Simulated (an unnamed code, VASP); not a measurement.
**LiF (Griceite) in two plane-wave programs**

Wanted: the spread between two codes on one cell, functional and k mesh. Valence electrons are named where the data sets of a main pair hold unlike numbers.

Main program and level: unnamed code; plane waves, with VASP 6.6.1 beside it; HSE06.

### Step 1. Set-up

It takes space group Fm-3m (No. 225, cubic). The conventional cell has a = 4.028 Å, b = 4.028 Å, c = 4.028 Å, α = 90.00°, β = 90.00°, γ = 90.00°. F has 6 Li at 2.01 Å nearest. Nearest to Li lie 6 F at 2.01 Å. Farther neighbours and most contacts between anions are not listed.

### Step 2. The unnamed code: single point, HSE06

The unnamed code runs on its default PAW (the set named soft_2) files.

A single point takes one fixed geometry, so differences don't come from the geometry; what else differs is listed under the comparison.

input.yaml

```yaml
crystal:
  lattice:
    - [0.0, 2.014, 2.014]
    - [2.014, 0.0, 2.014]
    - [2.014, 2.014, 0.0]
  atoms:
    - { symbol: F, position: [0.5, 0.5, 0.5] }
    - { symbol: Li, position: [0.0, 0.0, 0.0] }
hamiltonian:
  xc: { exchange: pbe, correlation: pbe, exx: { coeff: 0.25, omega: 0.2 } }
  pseudopotentials: { kind: paw }
kpoints:
  mp_grid: { grid: [4, 4, 4] }
scf:
  occupations: { method: gaussian, width: 0.05 }
  n_extra_bands: 4
output:
  forces: true
  stress: true
  eigenvalues: true
```

Started as:

```
dft run input.yaml --threads 4 --pin off --max-ram 9216MiB --backend cpu --events-out ev --progress --plain --runs-dir out
```

Numbers of over 12 decimals in the logs are rounded to 6 here.

The program printed:

```text
Warning: output.stress: scf.convergence.dr2_threshold = 1e-7 eV (the SCF's general default) is looser than the 2e-10 eV advised for a printed stress (1e-10 eV for each atom of the cell: 2). What an SCF threshold leaves in a stress goes as its square root, and in the free energy as the threshold itself, and one threshold admits the most on a small cell: [figures from the program's tests cut] Set scf.convergence.dr2_threshold to 2e-10 eV or tighter. The threshold is an SCF's pass mark: one that does not reach it within its budget of iterations ends unconverged, or closes short of it on a stop that the run arms, and scf.convergence.dr2_threshold's page says what that costs each kind of run
Warning: output.stress: scf.exx.energy_threshold = 1e-6 eV is looser than the 2e-8 eV advised for a stress under a hybrid functional (1e-8 eV for each atom of the cell: 2). Every SCF of the exchange loop can meet its threshold on dr2 while the loop round them stops early: no threshold on dr2 bounds what that leaves in the stress. Set scf.exx.energy_threshold to 2e-8 eV or tighter. The threshold is the loop's pass mark: a loop that does not reach it within its budget of cycles ends unconverged, and scf.exx.energy_threshold's page has the law
scf.n_extra_bands = 4 over 5 filled bands (N_el = 10.0): the run solves 9 bands
exact exchange: scf.exx.singularity resolves to wigner_seitz, which cuts the screened interaction at the faces of the exchange supercell's Wigner-Seitz cell, so that each pair interacts once, at the shortest of its separations (the periodic images that this leaves out come, for a point-like exchange hole, to about 0.005 eV on a filled level). The cut falls within the interaction's reach, and what an exchange supercel [...]
Engine: dft, aarch64-unknown-linux-gnu
Pseudopotentials: kind: paw
Pseudopotential: F, paw, valence charge 7, recommended cutoff 420 eV (normal), F.paw
Pseudopotential: Li, paw, valence charge 3, recommended cutoff 420 eV (normal), Li.paw
Functional definition: unnamed
  parameter a_1 = 0.25
  parameter omega_1 = 0.2/angstrom
  exchange = pbe_x + (-a_1)*pbe_x_sr(omega_1) + a_1*exact_x_sr(omega_1)
  correlation = pbe_c
Crystal: 2 atoms, lattice volume = 16.338 Å³
Basis set: ecut = 420 eV, 331 PW (Γ), exchange–correlation on 40×40×40 points (8 copies of the dense FFT grid, shifted against one another)
Bands: 9, of which v1, the nominal top of the filled ones, is band 5 counted from 1 (4 counted from 0)
Symmetry: 48 space group operations
Space group: Fm-3m (ITA 225), of the structure as read, at distance tolerance 2.5e-5 Å
k-points: 8 of 64
Non-local potential: F, projectors of the file, l = 0: 2, l = 1: 2, l = 2: 1
Non-local potential: Li, projectors of the file, l = 0: 3, l = 1: 2, l = 2: 1
PAW form: soft (Blöchl's): semilocal exchange-correlation on the pseudo side does not see the compensation charge
PAW frozen core: F, regenerated for the run's functional, and the local potential with it (the file was generated under x = pbe(κ = 0.804, μ = 0.219515), c = pbe(β = 0.066725))
PAW one-centre angular grid: F, 110 points (default); XC on 64 Gauss nodes
PAW one-centre angular grid: Li, 110 points (default); XC on 96 Gauss nodes
Initial density: superposition of atomic densities (neutral atoms: chi_scale 0, normalization atom), corrected by the library's trained network
Initial wavefunctions: pseudopotential atomic-orbital guess
Functional: x = pbe(κ = 0.804, μ = 0.219515), c = pbe(β = 0.066725), warm-up for x = pbe(κ = 0.804, μ = 0.219515) + 0.25 (exact − pbe) at short range (hse, ω = 0.2 Å⁻¹), c = pbe(β = 0.066725)
SCF iter   1: F=—  HF=-1016.165208 eV  |F-HF|=—  |Δ(HF+E_count)|=         —  Δρ=6.57e-4  dr2=2.66e-5  ethr=1.77e-3  ⟨swp⟩=2.4  Hψ=493  notcnv=0
preconditioner: auto → none  [insulator: Δε(μ)=9.073 eV  Ē_g=22.706 eV  σ=0.050 eV  W_gap=1.00  n_scr=0 (ndim 8)  ℏωp=26.0 eV  f_vac=0.000  D(μ)=0.00/eV (n_scr^D=0)]
SCF iter   2: F=-1016.165358 eV  HF=-1016.165320 eV  |F-HF|=3.87e-5  |Δ(HF+E_count)|=   1.12e-4  Δρ=3.50e-4  dr2=5.67e-6  ethr=2.66e-7  ⟨swp⟩=3.0  Hψ=141  notcnv=0
SCF 1 stopped early in 2 iterations: F = -1016.165358 eV  dr2 = 5.67e-6
  greatest PAW one-centre occupation: 1.000 electrons in one spin orbital (limit 2), on the Li atom at site 1 (counted from 0), in its partial waves of l = 0
Initial density: handed on by an earlier stage of this run
Initial wavefunctions: those handed on with the density
Functional: x = pbe(κ = 0.804, μ = 0.219515) + 0.25 (exact − pbe) at short range (hse, ω = 0.2 Å⁻¹), c = pbe(β = 0.066725)
Exchange kernel: α = 0.2500, screened, ω = 0.2000 Å⁻¹, Wigner–Seitz truncation, v(0) = 980.4067 eV·Å³, q-mesh 4×4×4, nearest image of the exchange supercell L = 11.39 Å, pair-density grid 12×12×12, without the augmentation charges, whose exchange is taken in its separable form by FFT convolution over the k-point mesh (sized by the pseudopotential files, 16×16×16 at the most), smooth part of the exact exchange by density-matrix convolution
Frozen-core exchange: fock
SCF iter   1: F=—  HF=-1016.119181 eV  |F-HF|=—  |Δ(HF+E_count)|=         —  Δρ=8.19e-3  dr2=1.07e-2  ethr=5.67e-7  ⟨swp⟩=5.0  Hψ=312  notcnv=0
preconditioner: auto → none  [insulator: Δε(μ)=11.484 eV  Ē_g=25.794 eV  σ=0.050 eV  W_gap=1.00  n_scr=0 (ndim 8)  ℏωp=26.0 eV  f_vac=0.000  D(μ)=0.00/eV (n_scr^D=0)]
SCF iter   2: F=—  HF=-1016.116405 eV  |F-HF|=—  |Δ(HF+E_count)|=   2.78e-3  Δρ=5.13e-3  dr2=1.27e-3  ethr=5.67e-7  ⟨swp⟩=4.2  Hψ=206  notcnv=0
SCF iter   3: F=—  HF=-1016.118405 eV  |F-HF|=—  |Δ(HF+E_count)|=   2.00e-3  Δρ=2.07e-3  dr2=4.71e-4  ethr=5.67e-7  ⟨swp⟩=3.2  Hψ=147  notcnv=0
SCF iter   4: F=—  HF=-1016.118275 eV  |F-HF|=—  |Δ(HF+E_count)|=   1.30e-4  Δρ=6.14e-4  dr2=4.47e-5  ethr=5.67e-7  ⟨swp⟩=3.0  Hψ=142  notcnv=0
SCF iter   5: F=—  HF=-1016.118306 eV  |F-HF|=—  |Δ(HF+E_count)|=   3.12e-5  Δρ=3.30e-4  dr2=1.31e-5  ethr=3.67e-7  ⟨swp⟩=2.0  Hψ=112  notcnv=0
iter 6 solved again at ethr=2.02e-10 eV; its pass at ethr=1.11e-7 eV (dr2=2.02e-8 eV) is discarded
SCF iter   6: F=-1016.118301 eV  HF=-1016.118303 eV  |F-HF|=2.05e-6  |Δ(HF+E_count)|=   3.56e-6  Δρ=1.95e-5  dr2=2.44e-8  ethr=2.02e-10  ⟨swp⟩=4.0  Hψ=358  notcnv=0
SCF 2 converged in 6 iterations: F = -1016.118301 eV  dr2 = 2.44e-8
  greatest PAW one-centre occupation: 0.999 electrons in one spin orbital (limit 2), on the Li atom at site 1 (counted from 0), in its partial waves of l = 0
hybrid outer 1: dexx = +2.570e-3 eV, tail = 3.86e-6 eV
Exchange kernel: α = 0.2500, screened, ω = 0.2000 Å⁻¹, Wigner–Seitz truncation, v(0) = 980.4067 eV·Å³, q-mesh 4×4×4, nearest image of the exchange supercell L = 11.39 Å, pair-density grid 12×12×12, without the augmentation charges, whose exchange is taken in its separable form by FFT convolution over the k-point mesh (sized by the pseudopotential files, 16×16×16 at the most), smooth part of the exact exchange by density-matrix convolution
Frozen-core exchange: fock
SCF iter   1: F=—  HF=-1016.118404 eV  |F-HF|=—  |Δ(HF+E_count)|=         —  Δρ=4.39e-5  dr2=1.90e-7  ethr=1.93e-7  ⟨swp⟩=3.0  Hψ=159  notcnv=0
preconditioner: auto → none  [insulator: Δε(μ)=11.425 eV  Ē_g=25.707 eV  σ=0.050 eV  W_gap=1.00  n_scr=0 (ndim 8)  ℏωp=26.0 eV  f_vac=0.000  D(μ)=0.00/eV (n_scr^D=0)]
SCF iter   2: F=—  HF=-1016.118404 eV  |F-HF|=—  |Δ(HF+E_count)|=  2.91e-10  Δρ=9.49e-6  dr2=1.09e-8  ethr=1.83e-9  ⟨swp⟩=3.5  Hψ=143  notcnv=0
SCF iter   3: F=—  HF=-1016.118404 eV  |F-HF|=—  |Δ(HF+E_count)|=   3.26e-9  Δρ=1.34e-5  dr2=1.62e-8  ethr=7.41e-11  ⟨swp⟩=3.8  Hψ=158  notcnv=0
SCF iter   4: F=-1016.118404 eV  HF=-1016.118404 eV  |F-HF|=1.27e-10  |Δ(HF+E_count)|=   4.75e-9  Δρ=1.41e-6  dr2=2.75e-9  ethr=7.41e-11  ⟨swp⟩=3.0  Hψ=140  notcnv=0
SCF 3 converged in 4 iterations: F = -1016.118404 eV  dr2 = 2.75e-9
  Residual-converged pass: ⟨swp⟩=2.2  Hψ=108  notcnv=0  max |occ|·‖R‖ = 1.7e-6 eV (tolerance 2.4e-6 eV)  dr2=2.75e-9  dr2_onsite=2.35e-11  max |Δocc| = 0.0e0
hybrid outer 2: dexx = +5.132e-8 eV, tail = 6.86e-9 eV, Δε = 1.15e-3 eV (about 5.53e-5 eV left of the loop's levels)
hybrid SCF converged: 2 outer / 10 inner (+2 warm-up), last move |dexx| = 5.13e-8 eV, tail = 6.86e-9 eV
Stability not checked: this state was not tested for a lower state beside it, because the functional holds exact exchange (a hybrid, or Hartree-Fock), whose exchange loop this test does not read (fock_operator; see scf.lower_state_search)
Free energy (F): -1016.118404 eV
Frozen-core exchange: fock
Harris-Foulkes:  -1016.118404 eV  (|F-HF|=1.27e-10)
Internal energy: -1016.118404 eV  (E = F + TS)
E sigma→0 (E₀):  -1016.118404 eV
Fermi energy:    4.976713 eV
--- Per-component energies (eV) ---
  E_band       = -142.640675
  E_kinetic    = 232.502827
  E_local      = -642.459833  (includes V_loc(G=0)·N_el)
  E_nonlocal   = 38.983520
  E_hartree    = 225.980425
  E_xc         = -73.632865
  E_vxc        = -93.672349  (∫ρ·V_xc dr)
  E_exx        = -38.547662  (= α·E_x^exact, valence–valence)
  E_paw        = -201.787130  (= ΣΔE_a)
  E_vpaw       = -52.863464  (= ΣTr[D̂ρ^β])
  E_aug_tail   = 0.002207  (compensation charges beyond the density's cutoff)
  E_ewald      = -557.129686
  E_core_change = -0.030206  (= ΣΔE_core)
  E_smearing   = -0.000000  (= −TS)
  E_closure    = 0.000000  (closes the sum)
  Σ components = -1016.118404   (vs F -1016.118404, Δ=0.00e0)
--- Forces (eV/Å), atoms counted from 1 ---
  atom   1  F      0.00000000    -0.00000000    -0.00000000
  atom   2  Li    -0.00000000    -0.00000000     0.00000000
  max |Σ_I F_I| component: 2.59e-29 eV/Å
--- Stress (GPa, compression-positive) ---
       -0.893307      -0.000000       0.000000
       -0.000000      -0.893307       0.000000
        0.000000       0.000000      -0.893307
  P = ⅓ Tr σ = -0.8933 GPa (-8.933 kbar)
--- Band table (eV; the first three rows and the last of 8) ---
  k-point 0: bands = ["-43.6825", "-22.3035", "-0.7358", "-0.7358", "-0.7358", "10.6890", "25.9923", "25.9923", "25.9923"]
  k-point 1: bands = ["-43.6528", "-22.0870", "-2.1656", "-0.8618", "-0.8618", "11.9987", "19.7566", "22.4290", "22.4290"]
  k-point 2: bands = ["-43.6232", "-21.8544", "-3.3876", "-0.9818", "-0.9818", "12.4237", "18.6735", "20.7274", "20.7274"]
  k-point 7: bands = ["-43.6060", "-21.6105", "-2.8916", "-2.8916", "-1.5838", "16.8677", "16.8677", "19.3096", "21.1399"]
```

It took 1.4 s on 4 threads of Arm Neoverse V1, shared host; peak memory 0.36 GiB.

The column dr2 measures how far the density is from self-consistency, as an energy; F and HF (Harris–Foulkes) agree once it is small.

The run ends at a pressure of -0.89 GPa.

### Step 3. VASP: single point, HSE06

The same cell, functional, mesh and smearing now go to VASP, with its own data sets.

Lines of VASP's logs that name or quote its potential files are left out.

The run reads the wave functions of an earlier VASP run, which isn't shown here.

INCAR

```
SYSTEM = LiF
PREC = Accurate
ENCUT = 540
EDIFF = 1E-06
NELM = 100
ISMEAR = 0
SIGMA = 0.05
LREAL = .FALSE.
ALGO = Normal
LHFCALC = .TRUE.
AEXX = 0.25
GGA = PE
HFSCREEN = 0.2
LASPH = .TRUE.
NBANDS = 10
PRECFOCK = Fast
LWAVE = .FALSE.
LCHARG = .FALSE.
KPAR = 8
```

POSCAR

```
LiF
1.0
    0.0000000000      2.0140000000      2.0140000000
    2.0140000000      0.0000000000      2.0140000000
    2.0140000000      2.0140000000      0.0000000000
F Li
1 1
Direct
    0.5000000000      0.5000000000      0.5000000000
    0.0000000000      0.0000000000      0.0000000000
```

KPOINTS

```
Automatic mesh
0
Gamma
4 4 4
0 0 0
```

Potentials, in the order of the species: F_GW and Li_GW (PBE family, release 64).

Started as:

```
mpirun -np 8 vasp_std
```

The program printed:

```text
[banner, memory and clock lines left out]
running    8 mpi-ranks, on    1 nodes
 distrk:  each k-point on    1 cores,    8 groups
 distr:  one band on    1 cores,    1 groups

 POSCAR found type information on POSCAR F Li
 POSCAR found :  2 types and       2 ions
|                                                                             |
|           W    W    AA    RRRRR   N    N  II  N    N   GGGG   !!!           |
|           W    W   A  A   R    R  NN   N  II  NN   N  G    G  !!!           |
|           W    W  A    A  R    R  N N  N  II  N N  N  G       !!!           |
|           W WW W  AAAAAA  RRRRR   N  N N  II  N  N N  G  GGG   !            |
|           WW  WW  A    A  R   R   N   NN  II  N   NN  G    G                |
|           W    W  A    A  R    R  N    N  II  N    N   GGGG   !!!           |
|                                                                             |
|     For optimal performance we recommend to set                             |
|       NCORE = 2 up to number-of-cores-per-socket                            |
|     NCORE specifies how many cores store one orbital (NPAR=cpu/NCORE).      |
|     This setting can greatly improve the performance of VASP for DFT.       |
|     The default, NCORE=1 might be grossly inefficient on modern             |
|     multi-core architectures or massively parallel machines. Do your [...]  |
|     Unfortunately you need to use the default for GW and RPA                |
|     calculations (for HF NCORE is supported but not extensively tested      |
|     yet).                                                                   |
|                                                                             |

 LDA part: xc-table for (Slater+PW92), standard interpolation
 found WAVECAR, reading the header
 POSCAR, INCAR and KPOINTS ok, starting setup
 FFT: planning ... GRIDC
 FFT: planning ... GRID_SOFT
 FFT: planning ... GRID
 reading WAVECAR
 the WAVECAR file was read successfully
 initial charge from wavefunction
 entering main loop
       N       E                     dE             d eps       ncg     rms          rms(c)
DAV:   1    -0.113784107408E+02   -0.11378E+02   -0.27696E-01   162   0.392E+00    0.331E-01
DAV:   2    -0.113774967072E+02    0.91403E-03   -0.52877E-03   164   0.690E-01    0.193E-01
DAV:   3    -0.113771076122E+02    0.38910E-03   -0.17000E-03   166   0.269E-01    0.138E-01
DAV:   4    -0.113770079389E+02    0.99673E-04   -0.47920E-05   186   0.641E-02    0.846E-02
DAV:   5    -0.113769601544E+02    0.47784E-04   -0.25291E-05   198   0.655E-02    0.456E-02
DAV:   6    -0.113769458753E+02    0.14279E-04   -0.57694E-06   190   0.324E-02    0.255E-02
DAV:   7    -0.113769411716E+02    0.47037E-05   -0.17378E-06   190   0.154E-02    0.151E-02
DAV:   8    -0.113769397720E+02    0.13995E-05   -0.74620E-07   178   0.937E-03    0.912E-03
DAV:   9    -0.113769393139E+02    0.45810E-06   -0.23761E-07   110   0.591E-03
   1 F= -.11376939E+02 E0= -.11376939E+02  d E =-.111688E-23
```

OUTCAR, selected parts (step 3):

```text
ion  position               nearest neighbor table
   1  0.500  0.500  0.500-   2 2.01   2 2.01   2 2.01   2 2.01   2 2.01   2 2.01
   2  0.000  0.000  0.000-   1 2.01   1 2.01   1 2.01   1 2.01   1 2.01   1 2.01

  LATTYP: Found a face centered cubic cell.
 ALAT       =     4.0280000000

 Subroutine GETGRP returns: Found 48 space group operations
 (whereof 48 operations were pure point group operations)

The static configuration has the point symmetry O_h .

 Found      8 irreducible k-points:

   k-points           NKPTS =      8   k-points in BZ     NKDIM =     64   number of bands    NBANDS=     10

   dimension x,y,z NGX =    24 NGY =   24 NGZ =   24
   dimension x,y,z NGXF=    48 NGYF=   48 NGZF=   48

   ENCUT  =  540.0 eV  39.69 Ry    6.30 a.u.   5.40  5.40  5.40*2*pi/ulx,y,z

   NELECT =       8.0000    total number of electrons

 k-points in reciprocal lattice and weights: Automatic mesh
   0.00000000  0.00000000  0.00000000       0.016
   0.25000000  0.00000000  0.00000000       0.125
   0.50000000  0.00000000  0.00000000       0.062
   0.25000000  0.25000000  0.00000000       0.094
   0.50000000  0.25000000  0.00000000       0.375
  -0.25000000  0.25000000  0.00000000       0.188
   0.50000000  0.50000000  0.00000000       0.047
  -0.25000000  0.50000000  0.25000000       0.094

  exchange ACFDT corr.  =         0.00000000  see jH, gK, PRB 81, 115126

 average (electrostatic) potential at core
       1-107.1982       2  -1.0305

 E-fermi :  -4.5805

 k-point     1 :       0.0000    0.0000    0.0000
  band No.  band energies     occupation
      1     -26.5547      2.00000
      2      -4.9290      2.00000
      3      -4.9290      2.00000
      4      -4.9285      2.00000
      5       6.4369      0.00000
      6      21.7532      0.00000
      7      21.7532      0.00000
      8      21.7532      0.00000
      9      21.9014      0.00000
    ...

 k-point     2 :       0.2500    0.0000    0.0000
  band No.  band energies     occupation
      1     -26.3157      2.00000
      2      -6.3751      2.00000
      3      -5.0648      2.00000
      4      -5.0643      2.00000
      5       7.7536      0.00000
      6      15.5330      0.00000
      7      18.1952      0.00000
      8      18.1952      0.00000
      9      24.7139      0.00000
    ...

 k-point     3 :       0.5000    0.0000    0.0000
  band No.  band energies     occupation
      1     -26.0552      2.00000
      2      -7.6096      2.00000
      3      -5.1913      2.00000
      4      -5.1908      2.00000
      5       8.1933      0.00000
      6      14.4317      0.00000
      7      16.4969      0.00000
      8      16.4969      0.00000
      9      28.0558      0.00000
    ...

  energy-cutoff  :      540.00
  volume of cell :       16.34
      direct lattice vectors                 reciprocal lattice vectors
     0.000000000  2.014000000  2.014000000    -0.248262165  0.248262165  0.248262165
     2.014000000  0.000000000  2.014000000     0.248262165 -0.248262165  0.248262165
     2.014000000  2.014000000  0.000000000     0.248262165  0.248262165 -0.248262165

 POSITION                                       TOTAL-FORCE (eV/Angst)
 -----------------------------------------------------------------------------------
      2.01400      2.01400      2.01400         0.000000      0.000000      0.000000
      0.00000      0.00000      0.00000         0.000000      0.000000      0.000000
 -----------------------------------------------------------------------------------
    total drift:                               -0.000003     -0.000002     -0.000002

  FREE ENERGIE OF THE ION-ELECTRON SYSTEM (eV)
  ---------------------------------------------------
  free  energy   TOTEN  =       -11.3769393139 eV

  energy  without entropy=      -11.3769393139  energy(sigma->0) =      -11.37693931

[... 3 further parts left out ...]
```

The gap is read on the k-mesh alone, so it is an upper bound where the band edges lie off the mesh. The k-mesh is coarse for exact exchange; levels may shift by about 0.1 eV on a finer one. The PAW data sets were made with PBE, which is usual practice but a small mismatch for other functionals.

### Step 4. Differences

Known differences besides the potentials themselves: exact exchange at q = 0 is treated differently, which shows on coarse meshes; VASP keeps PBE cores, the unnamed code makes them for the functional; the data sets hold 10 valence electrons in the unnamed code (on its default PAW (the set named soft_2) files) and 8 in VASP; the cutoff is 420 eV in the unnamed code and 540 eV in VASP; VASP takes a coarser grid for exact exchange (PRECFOCK = Fast). Total energies have different zeros and are not compared.

Both answers:

```
              quantity  unnamed   VASP  difference
gap on the k mesh (eV)  11.425  11.365      +0.059
```

A gap on the mesh is an upper bound, since the band edges may lie between its points.

### Step 5. What came out

* difference in gap on the k mesh (single point, HSE06): 0.059 eV

**Reading.** The difference in gap on the k mesh is 0.059 eV (single point, HSE06), within the 0.08 eV picked in this series as the mark of a large difference. The data sets hold unlike numbers of valence electrons (10 in the unnamed code and 8 in VASP), so part of the differences may come from the potentials. Such differences can come from data sets, numerical settings and the points named under the comparisons, not from the functional's error against experiment.

[Lines on the potential files, build, host, timing and source positions are cut from VASP's logs without a mark.]

[Logs are printed without paths, hosts, clocks, repeated set-up lines and the standing remarks that a program may print on its own settings, such as how far it seeks lower states.]

[Hosts, paths, dates, database ids (printed as entryN), source tags and the programs' standing remarks are cut or masked in the printed files.]

[VASP runs that did not converge can be left out without a line of their own.]
